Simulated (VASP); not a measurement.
# Calculated records

### KTaO3 (001), KO below and TaO2 above, 4 units in VASP

The cell holds 20 atoms: 4 K, 12 O and 4 Ta. Its edges and angles: a = 3.990 Å, b = 3.990 Å, c = 31.965 Å, α = 90.0°, β = 90.0°, γ = 90.0°. It derives from KTaO3 (perovskite KTaO3). Vacuum lies along c.

```
method                                           : PBE; plane waves and PAW (K_pv, O, Ta) (and 1 further level or step)
program                                          : VASP 6.6.1
settings of one run                              : PAW datasets (K_pv, O, Ta), PAW release PBE 64, 8×8×1 k-mesh, ENCUT 400 eV, ISMEAR -1, SIGMA 0.03 eV
notes                                            : Values taken over the cell’s volume include its vacuum. Semilocal band edges put the ionisation potential too low and the gap too small. Spin-orbit coupling is left out, which matters for the heavy elements here. The cell in the plane was kept as given and was not relaxed here.
ionisation potential of the slab                 : 5.55 eV
polarisability per area of the slab or monolayer : 1.04 Å
```

The ionisation potential is 5.55 eV at the upper face and 3.63 eV at the lower. The atom that ends on top (O) moved outwards by 0.50 Å, counted from the mean of all atoms.

Wall times in the study that this comes from, which may hold more runs than are used here (VASP, PBE, KTaO3, 20 atoms, k-mesh 8×8×1, cutoff 400 eV), all on 4 MPI ranks of Intel Xeon Platinum 8488C (Sapphire Rapids), shared host:

| run | runs | wall time |
| --- | --- | --- |
| relaxation of atoms | 1 | 12 min |
| SCF and DOS | 1 | 98 s |
| SCF | 2 | 73 to 79 s each |

Unfinished runs aren't counted, among them the first leg of a relaxation that had to be continued: 44 min for KTaO3.

[Lines on the potential files, build, host, timing and source positions are cut from VASP's logs without a mark.]

[Logs are printed without paths, hosts, clocks, repeated set-up lines and the standing remarks that a program may print on its own settings, such as how far it seeks lower states.]

[Hosts, paths, dates, database ids (printed as entryN), source tags and the programs' standing remarks are cut or masked in the printed files.]

[In band tables of VASP the shares of atoms and orbitals are scaled to a sum of 1 inside the atoms' spheres.]

[Runs that stopped without an error message from VASP are left out.]
